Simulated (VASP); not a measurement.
# HfScBr3 (Pm-3m) in VASP: further runs

Runs on HfScBr3. Level: PBE. Tasks: single point, relaxation of cell and atoms.

Program: VASP 6.6.1. These are calculated values, not measurements. Logs are shortened: lines on timing, memory, paths and dates and some standing lists are left out, and cuts for length are marked.

## (1) The cell of the first run

It takes space group Pm-3m (No. 221, cubic). The conventional cell has a = 5.296 Å, b = 5.296 Å, c = 5.296 Å, α = 90.00°, β = 90.00°, γ = 90.00°. Hf (site symmetry m-3m) has 12 Br at 3.74 Å as nearest neighbours. Sc (site symmetry m-3m) is surrounded by 6 Br at 2.65 Å. Br (site symmetry 4/mmm) has 2 Sc at 2.65 Å as nearest neighbours.

The cell was built by a generator and needn't be a form met in nature.

## (2) Single point, PBE (species swapped into the Sc3InB type (Pm-3m, No. 221))

INCAR

```
PREC = Accurate
ENCUT = 520
EDIFF = 1E-6
ISMEAR = 0
SIGMA = 0.1
LREAL = F
LASPH = T
NELM = 60
ALGO = Fast
ISIF = 2
LWAVE = F
LCHARG = F
GGA = PE
NBANDS = 29
```

KPOINTS

```
Automatic mesh
0
Gamma
  8 8 8
```

POSCAR

```
HfScBr3
1.0
    5.2959335385      0.0000000000      0.0000000000
    0.0000000000      5.2959335385      0.0000000000
    0.0000000000      0.0000000000      5.2959335385
Hf Sc Br
1 1 3
Direct
    0.0000000000      0.0000000000      0.0000000000
    0.5000000000      0.5000000000      0.5000000000
    0.0000000000      0.5000000000      0.5000000000
    0.5000000000      0.0000000000      0.5000000000
    0.5000000000      0.5000000000      0.0000000000
```

Potentials or basis: VASP PAW PBE potentials, release 64 (Hf_pv, Sc_sv, Br).

Run with:

```console
$ cat potpaw_PBE.64/Hf_pv/POTCAR potpaw_PBE.64/Sc_sv/POTCAR potpaw_PBE.64/Br/POTCAR > POTCAR
$ mpirun -np 1 vasp_std > vasp.out
```

OUTCAR:

```text
PREC = Accurate
   ENCUT = 520
   EDIFF = 1E-6
   ISMEAR = 0
   LREAL = F
   LASPH = T
   NELM = 60
   ISIF = 2
   GGA = PE

 ion  position               nearest neighbor table
   1  0.000  0.000  0.000-
   2  0.500  0.500  0.500-   3 2.65   4 2.65   5 2.65   5 2.65   4 2.65   3 2.65
   3  0.000  0.500  0.500-   2 2.65   2 2.65
   4  0.500  0.000  0.500-   2 2.65   2 2.65
   5  0.500  0.500  0.000-   2 2.65   2 2.65

  LATTYP: Found a simple cubic cell.
 ALAT       =     5.2959335385

  Lattice vectors:

 A1 = (   5.2959335385,   0.0000000000,   0.0000000000)
 A2 = (   0.0000000000,   5.2959335385,   0.0000000000)
 A3 = (   0.0000000000,   0.0000000000,   5.2959335385)

Analysis of symmetry for initial positions (statically):
=====================================================================
 Subroutine PRICEL returns:
 Original cell was already a primitive cell.

 Routine SETGRP: Setting up the symmetry group for a
 simple cubic supercell.

 Subroutine GETGRP returns: Found 48 space group operations
 (whereof 48 operations were pure point group operations)
 out of a pool of 48 trial point group operations.

The static configuration has the point symmetry O_h .

Analysis of symmetry for dynamics (positions and initial velocities):
=====================================================================
 Subroutine PRICEL returns:
 Original cell was already a primitive cell.

 Routine SETGRP: Setting up the symmetry group for a
 simple cubic supercell.

 Subroutine GETGRP returns: Found 48 space group operations
 (whereof 48 operations were pure point group operations)
 out of a pool of 48 trial point group operations.

The dynamic configuration has the point symmetry O_h .

 Subroutine INISYM returns: Found 48 space group operations
 (whereof 48 operations are pure point group operations),
 and found     1 'primitive' translations

----------------------------------------------------------------------------------------

                                     Primitive cell

  volume of cell :     148.5346

  direct lattice vectors                    reciprocal lattice vectors
     5.295933538  0.000000000  0.000000000     0.188824122  0.000000000  0.000000000
     0.000000000  5.295933538  0.000000000     0.000000000  0.188824122  0.000000000
     0.000000000  0.000000000  5.295933538     0.000000000  0.000000000  0.188824122

  length of vectors
     5.295933538  5.295933538  5.295933538     0.188824122  0.188824122  0.188824122

  position of ions in fractional coordinates (direct lattice)
     0.000000000  0.000000000  0.000000000
     0.500000000  0.500000000  0.500000000
     0.000000000  0.500000000  0.500000000
     0.500000000  0.000000000  0.500000000
     0.500000000  0.500000000  0.000000000

  ion indices of the primitive-cell ions
   primitive index   ion index
                 1           1
                 2           2
                 3           3
                 4           4
                 5           5

----------------------------------------------------------------------------------------

 KPOINTS: Automatic mesh

Automatic generation of k-mesh.
 Grid dimensions read from file:
 generate k-points for:    8    8    8

 Generating k-lattice:

  Cartesian coordinates                     Fractional coordinates (reciprocal lattice)
     0.023603015  0.000000000  0.000000000     0.125000000  0.000000000  0.000000000
     0.000000000  0.023603015  0.000000000     0.000000000  0.125000000  0.000000000
     0.000000000  0.000000000  0.023603015     0.000000000  0.000000000  0.125000000

  Length of vectors
     0.023603015  0.023603015  0.023603015

  Shift w.r.t. Gamma in fractional coordinates (k-lattice)
     0.000000000  0.000000000  0.000000000

 Subroutine IBZKPT returns following result:
 ===========================================

 Found     35 irreducible k-points:

 Following reciprocal coordinates:
            Coordinates               Weight
  0.000000  0.000000  0.000000      1.000000
  0.125000  0.000000  0.000000      6.000000
  0.250000  0.000000  0.000000      6.000000
  0.375000  0.000000  0.000000      6.000000
  0.500000  0.000000  0.000000      3.000000
  0.125000  0.125000  0.000000     12.000000
[... 16 lines left out ...]
  0.375000  0.375000  0.125000     24.000000
  0.500000  0.375000  0.125000     24.000000
 [... further k-points ...]
   k-points           NKPTS =     35   k-points in BZ     NKDIM =     35   number of bands    NBANDS=     29
   number of dos      NEDOS =    301   number of ions     NIONS =      5
   total plane-waves  NPLWV =  64000
   dimension x,y,z NGX =    40 NGY =   40 NGZ =   40
   dimension x,y,z NGXF=    80 NGYF=   80 NGZF=   80
   ions per type =               1   1   3
   NGX,Y,Z   is equivalent  to a cutoff of  12.56, 12.56, 12.56 a.u.
   NGXF,Y,Z  is equivalent  to a cutoff of  25.11, 25.11, 25.11 a.u.
 SYSTEM =  unknown system
   PREC   = accura    normal or accurate (medium, high low for compatibility)
   ISTART =      0    job   : 0-new  1-cont  2-samecut
   ICHARG =      2    charge: 1-file 2-atom 10-const
   ISPIN  =      1    spin polarized calculation?
   LNONCOLLINEAR =      F non collinear calculations
   LSORBIT =      F    spin-orbit coupling
   LASPH  =      T    aspherical Exc in radial PAW
   ENCUT  =  520.0 eV  38.22 Ry    6.18 a.u.   9.85  9.85  9.85*2*pi/ulx,y,z
   NELM   =     60;   NELMIN=  2; NELMDL= -5     # of ELM steps
   EDIFF  = 0.1E-05   stopping-criterion for ELM
   LREAL  =      F    real-space projection
[... 7 lines left out ...]
   TEBEG  =    0.0;   TEEND  =   0.0 temperature during run
   PSTRESS=    0.0 pullay stress
   NELECT =      42.0000    total number of electrons
   NUPDOWN=      -1.0000    fix difference up-down
   EMIN   =  10.00;   EMAX   =-10.00  energy-range for DOS
   EFERMI =   0.00;   METHOD = LEGACY
   ISMEAR =     0;   SIGMA  =   0.10  broadening in eV -4-tet -1-fermi 0-gaus
   EFERMI_NEDOS =   21; number of points for ismear=-14 and -15
   IALGO  =     68    algorithm
   IMIX   =      4    mixing-type and parameters
     AMIX     =   0.40;   BMIX     =  1.00
     AMIX_MAG =   1.60;   BMIX_MAG =  1.00
  volume/ion in A,a.u.               =      29.71       200.47
  Fermi-wavevector in a.u.,A,eV,Ry     =   1.074522  2.030553 15.709260  1.154598
  Thomas-Fermi vector in A             =   2.210353
   LORBIT       =      0    0 simple, 1 ext, 2 COOP (PROOUT), +10 PAW based schemes
   GGA     = PE    functional components
   LHFCALC =     F    Hartree Fock is set to
   AEXX    =    0.0000 exact exchange contribution
   IVDW    =     0    specifies the selected vdW correction
   LEPSILON=     F    determine dielectric tensor
   LRPA    =     F    only Hartree local field effects (RPA)
 non-spin polarized calculation
 RMM-DIIS sequential band-by-band and
 Gauss-broadening in eV      SIGMA  =   0.10
  energy-cutoff  :      520.00
  volume of cell :      148.53
 maximum number of plane-waves:      4032
 NGX is ok and might be reduce to    40
   NGX = 19   NGY = 19   NGZ = 19

 number of electron      41.9999999 magnetization

 Free energy of the ion-electron system (eV)
  ---------------------------------------------------
  ext. energy  EPLUGINS =         0.00000000
  ---------------------------------------------------
  free energy    TOTEN  =       -21.83087385 eV

  energy without entropy =      -21.78561307  energy(sigma->0) =      -21.80824346

 E-fermi :   3.7432     XC(G=0):  -8.9510

 val. band max:        3.7336322214   @ k =   0.2500   0.0000   0.0000
 cond. band min:       3.7519236986   @ k =   0.3750   0.2500   0.0000
 fundamental gap:      0.0182914771
 Fermi energy:         3.7431705074

 k-point     1 :       0.0000    0.0000    0.0000
  band No.  band energies     occupation
      1     -47.3074      2.00000
      2     -29.5367      2.00000
      3     -29.5367      2.00000
      4     -29.5367      2.00000
      5     -25.9762      2.00000
      6     -25.9762      2.00000
[... 21 lines left out ...]
     28       4.4651      0.00000
     29       4.5487      0.00000

 k-point     2 :       0.1250    0.0000    0.0000
  band No.  band energies     occupation
      1     -47.3074      2.00000
      2     -29.5368      2.00000
      3     -29.5367      2.00000
      4     -29.5367      2.00000
      5     -25.9774      2.00000
      6     -25.9762      2.00000
[... 21 lines left out ...]
     28       4.3275      0.00000
     29       4.6563      0.00000

 k-point     3 :       0.2500    0.0000    0.0000
  band No.  band energies     occupation
      1     -47.3074      2.00000
      2     -29.5370      2.00000
      3     -29.5367      2.00000
      4     -29.5367      2.00000
      5     -25.9802      2.00000
      6     -25.9762      2.00000
[... 21 lines left out ...]
     28       4.5461      0.00000
     29       4.9512      0.00000

 k-point     4 :       0.3750    0.0000    0.0000
  band No.  band energies     occupation
      1     -47.3074      2.00000
      2     -29.5372      2.00000
      3     -29.5367      2.00000
      4     -29.5367      2.00000
      5     -25.9830      2.00000
      6     -25.9761      2.00000
[... 21 lines left out ...]
     28       4.5972      0.00000
     29       4.8985      0.00000

 k-point     5 :       0.5000    0.0000    0.0000
  band No.  band energies     occupation
      1     -47.3074      2.00000
      2     -29.5373      2.00000
      3     -29.5367      2.00000
      4     -29.5367      2.00000
      5     -25.9841      2.00000
      6     -25.9761      2.00000
[... 21 lines left out ...]
     28       4.5948      0.00000
     29       5.2139      0.00000
[... 510 lines left out ...]
     28       4.8212      0.00000
     29       5.0384      0.00000

 k-point    22 :       0.5000    0.2500    0.1250
  band No.  band energies     occupation
      1     -47.3073      2.00000
      2     -29.5372      2.00000
      3     -29.5369      2.00000
      4     -29.5367      2.00000
      5     -25.9840      2.00000
      6     -25.9799      2.00000
[... 21 lines left out ...]
     28       4.9347      0.00000
     29       5.0210      0.00000

 k-point    23 :       0.3750    0.3750    0.1250
  band No.  band energies     occupation
      1     -47.3073      2.00000
      2     -29.5371      2.00000
      3     -29.5371      2.00000
      4     -29.5367      2.00000
      5     -25.9827      2.00000
      6     -25.9827      2.00000
[... 21 lines left out ...]
     28       5.0206      0.00000
     29       5.0764      0.00000

 k-point    24 :       0.5000    0.3750    0.1250
  band No.  band energies     occupation
      1     -47.3073      2.00000
      2     -29.5372      2.00000
      3     -29.5371      2.00000
      4     -29.5367      2.00000
      5     -25.9839      2.00000
      6     -25.9827      2.00000
[... 21 lines left out ...]
     28       5.0595      0.00000
     29       5.1266      0.00000

 [... further k-points ...]

------------------------ aborting loop because EDIFF is reached ----------------------------------------

  FORCE on cell =-STRESS in cart. coord.  units (eV):
  Direction    XX          YY          ZZ          XY          YZ          ZX
  --------------------------------------------------------------------------------------
  -------------------------------------------------------------------------------------
  Total        0.0457148      0.0457148      0.0457148     -0.0000000      0.0000000     -0.0000000
  in kB        0.4931055      0.4931055      0.4931055     -0.0000000      0.0000000     -0.0000000
  external PRESSURE =       0.4931055 kB  Pullay stress =       0.0000000 kB

 VOLUME and BASIS-vectors are now :
 -----------------------------------------------------------------------------
  energy-cutoff  :      520.00
  volume of cell :      148.53
      direct lattice vectors                 reciprocal lattice vectors
     5.295933538  0.000000000  0.000000000     0.188824122  0.000000000  0.000000000
     0.000000000  5.295933538  0.000000000     0.000000000  0.188824122  0.000000000
     0.000000000  0.000000000  5.295933538     0.000000000  0.000000000  0.188824122

 POSITION                                       TOTAL-FORCE (eV/Angst)
 -----------------------------------------------------------------------------------
      0.00000      0.00000      0.00000         0.000000      0.000000      0.000000
      2.64797      2.64797      2.64797         0.000000      0.000000      0.000000
      0.00000      2.64797      2.64797         0.000000      0.000000      0.000000
      2.64797      0.00000      2.64797         0.000000      0.000000      0.000000
      2.64797      2.64797      0.00000         0.000000      0.000000      0.000000
 -----------------------------------------------------------------------------------
    total drift:                                0.000000      0.000000     -0.000000

  FREE ENERGIE OF THE ION-ELECTRON SYSTEM (eV)
  ---------------------------------------------------
  free  energy   TOTEN  =       -21.8308738497 eV

  energy  without entropy=      -21.7856130676  energy(sigma->0) =      -21.80824346
```

Wall time 4.5 min (1 thread of Intel Xeon Platinum 8488C (Sapphire Rapids), shared host); peak memory 0.34 GiB.

Results:

```yaml
Free_energy: -21.8309 eV
Pressure: 0.0 GPa
Band_gap_on_the_k_mesh: none (metal or under the smearing width)
```

## (3) Relaxation of cell and atoms, PBE (species swapped into the Sc3InB type (Pm-3m, No. 221))

INCAR

```
SYSTEM = HfScBr3
ALGO = Fast ; EDIFF = 1E-6
EDIFFG = -0.01 ; ENCUT = 600
GGA = PE ; IBRION = 2
ISIF = 3 ; ISMEAR = 0
LASPH = .True. ; LCHARG = .False.
LREAL = .False. ; LWAVE = .False.
NELM = 60 ; NSW = 100
PREC = Accurate ; SIGMA = 0.1
```

KPOINTS

```
k-points
0
Gamma
  8 8 8
  0 0 0
```

Changes to POSCAR since step 2:

```diff
@@ -2,5 +2,5 @@
 1.0
-    5.2959335385      0.0000000000      0.0000000000
-    0.0000000000      5.2959335385      0.0000000000
-    0.0000000000      0.0000000000      5.2959335385
+    5.3242365300      0.0000000000      0.0000000000
+    0.0000000000      5.3242365300      0.0000000000
+    0.0000000000      0.0000000000      5.3242365300
 Hf Sc Br
```

Potentials or basis: VASP PAW PBE potentials, release 64 (Hf_pv, Sc_sv, Br).

Run with:

```console
$ cat potpaw_PBE.64/Hf_pv/POTCAR potpaw_PBE.64/Sc_sv/POTCAR potpaw_PBE.64/Br/POTCAR > POTCAR
$ mpirun -np 1 vasp_std > vasp.out
```

Run time: 20 min. Hardware: 1 thread of Intel Xeon Platinum 8488C (Sapphire Rapids), shared host; peak memory 0.48 GiB.

The run converged. Its results:

```yaml
Free_energy: -21.8309 eV
Relaxed_volume: 29.72 Å³/atom
Relaxed_cell: a = 5.297 Å, b = 5.297 Å, c = 5.297 Å, α = 90.00°, β = 90.00°, γ = 90.00°
Space_group_after_relaxing_to_0.05_Å: Pm-3m (No. 221)
Energy_gained_by_relaxing: 0.1 meV/atom
Ionic_steps: 4
Pressure_after_relaxing: 0.0 GPa
```

The path:
| step | energy change (eV) | largest force (eV/Å) | pressure (GPa) | volume (Å³) |
| --- | --- | --- | --- | --- |
| 1 | 0.0000 | 0.0000 | -0.82 | 150.93 |
| 2 | 0.0004 | 0.0000 | 0.27 | 147.58 |
| 3 | -0.0005 | 0.0000 | 0.08 | 148.38 |
| 4 | -0.0006 | 0.0000 | 0.03 | 148.60 |

Final structure:
```yaml
crystal:
  lattice:
    - [5.29672, 0.00000, 0.00000]
    - [0.00000, 5.29672, 0.00000]
    - [0.00000, 0.00000, 5.29672]
  atoms:
    - { symbol: Hf, position: [0.00000, 0.00000, 0.00000] }
    - { symbol: Sc, position: [0.50000, 0.50000, 0.50000] }
    - { symbol: Br, position: [0.00000, 0.50000, 0.50000] }
    - { symbol: Br, position: [0.50000, 0.00000, 0.50000] }
    - { symbol: Br, position: [0.50000, 0.50000, 0.00000] }
```

Levels at points of the mesh, in eV from the Fermi level:
```csv
k point,band 16,band 17,band 18,band 19,band 20,band 21,band 22,band 23,band 24,band 25
"(0.00, 0.00, 0.00)",-4.15,-3.83,-3.83,-3.83,-2.26,-0.61,-0.61,-0.61,-0.40,-0.40
"(0.50, 0.00, 0.00)",-4.83,-4.52,-4.00,-4.00,-0.40,-0.19,0.05,0.37,0.42,0.77
"(0.50, 0.50, 0.00)",-4.90,-4.78,-4.78,-3.39,-0.55,0.16,0.24,0.60,0.67,0.80
"(0.50, 0.50, 0.50)",-5.55,-3.33,-3.33,-3.33,-1.79,-0.05,-0.05,-0.05,0.39,0.39
```

Caveat: the bands computed are all filled at some k points, so no gap is given. Spin-orbit coupling is left out, which matters for the levels of Hf.

## (4) Single point, PBE (species swapped into the Sc3InB type (Pm-3m, No. 221))

INCAR

```
PREC     = Accurate       # precision mode
ENCUT    = 520            # plane-wave cutoff, eV
EDIFF    = 1E-6           # SCF threshold, eV
ISMEAR   = 0              # smearing method
SIGMA    = 0.1            # smearing width, eV
LREAL    = F              # projectors in reciprocal space
LASPH    = T              # aspherical terms in the spheres
NELM     = 60             # most SCF steps
ALGO     = Normal         # electronic algorithm
ISIF     = 2              # what is computed and relaxed
LWAVE    = F              # write WAVECAR
LCHARG   = T              # write CHGCAR
GGA      = PE             # functional
LELF     = T              # ELF
LVHAR    = T            
NBANDS   = 29             # bands
```

KPOINTS

```
Automatic mesh
0
Gamma
  4 4 4
```

POSCAR is that of step 3.

Run with:

```console
$ cat potpaw_PBE.64/Hf_pv/POTCAR potpaw_PBE.64/Sc_sv/POTCAR potpaw_PBE.64/Br/POTCAR > POTCAR
$ mpirun -np 1 vasp_std > vasp.out
```

It took 36 s on 1 thread of Intel Xeon Platinum 8488C (Sapphire Rapids), shared host; peak memory 0.26 GiB.

The run converged. Its results:

```
Free energy            : -21.8005 eV
Pressure               : -0.3 GPa
Band gap on the k mesh : none (metal or under the smearing width)
```

Levels at points of the mesh, in eV from the Fermi level:
```
           k point  band 17  band 18  band 19  band 20  band 21  band 22  band 23  band 24  band 25  band 26
(0.00, 0.00, 0.00)    -3.83    -3.83    -3.83    -2.24    -0.59    -0.59    -0.59    -0.36    -0.36     0.51
(0.50, 0.00, 0.00)    -4.48    -3.99    -3.99    -0.42    -0.20     0.07     0.37     0.41     0.70     0.70
(0.50, 0.50, 0.00)    -4.73    -4.73    -3.39    -0.56     0.18     0.24     0.61     0.66     0.66     0.85
(0.50, 0.50, 0.50)    -3.32    -3.32    -3.32    -1.77    -0.03    -0.03    -0.03     0.40     0.40     1.19
```

## (5) Overview

| task | cell | k mesh | cutoff (eV) | gap on the mesh (eV) | pressure (GPa) |
| --- | --- | --- | --- | --- | --- |
| single point | species swapped into the Sc3InB type (Pm-3m, No. 221) | 8 × 8 × 8 | 520 | none | 0.0 |
| relaxation of cell and atoms | relaxed from: species swapped into the Sc3InB type (Pm-3m, No. 221) | 8 × 8 × 8 | 600 | - | 0.0 |
| single point | species swapped into the Sc3InB type (Pm-3m, No. 221) | 4 × 4 × 4 | 520 | none | -0.3 |

Alike in all rows: level PBE; potentials or basis VASP PAW PBE potentials, release 64 (Hf_pv, Sc_sv, Br); no spin polarisation; smearing gaussian 0.1 eV.

Caveats: the bands computed are all filled at some k points, so no gap is given (some runs).

Total energies depend on the potentials used, so only differences within one code and one set of settings carry meaning.

The «fundamental gap» in VASP's log is the distance between the sampled levels on either side of the Fermi energy, which even a metal has on a finite mesh.

A second look at the settings:

The output of one of the VASP runs behind these results (HfScBr3, PBE, 8×8×8 mesh) holds a warning:

```
Your highest band is occupied at some k-points! Unless you are
performing a calculation for an insulator or semiconductor, without
unoccupied bands, you have included TOO FEW BANDS!! Please increase
the parameter NBANDS in file INCAR to ensure that the highest band
is unoccupied at all k-points. It is always recommended to include
a few unoccupied bands to accelerate the convergence of
molecular-dynamics runs (even for insulators or semiconductors),
since the presence of unoccupied bands improves wavefunction
prediction and helps to suppress 'band-crossings'.
```

With 25 bands the highest one wasn't always empty. A run without an empty band can't tell whether further states should be occupied, and if they should, its results are off.

The run was repeated with this line in the INCAR, all else as before:

```
NBANDS = 35
```

The warning no longer appears.

|  | first run | second run |
| --- | --- | --- |
| energy per atom, σ → 0 (eV) | -4.3616 | -4.3616 |
| relaxed volume per atom (Å³) | 29.72 | 29.76 |
| relaxed length of the first cell vector (Å) | 5.297 | 5.299 |

Here the values hardly move, which could only be known by checking.

Both runs used VASP 6.6.1, the later one in a build with local bug fixes. The second took 6.0 min on one core of an Intel Xeon 6975P-C, on a shared host.
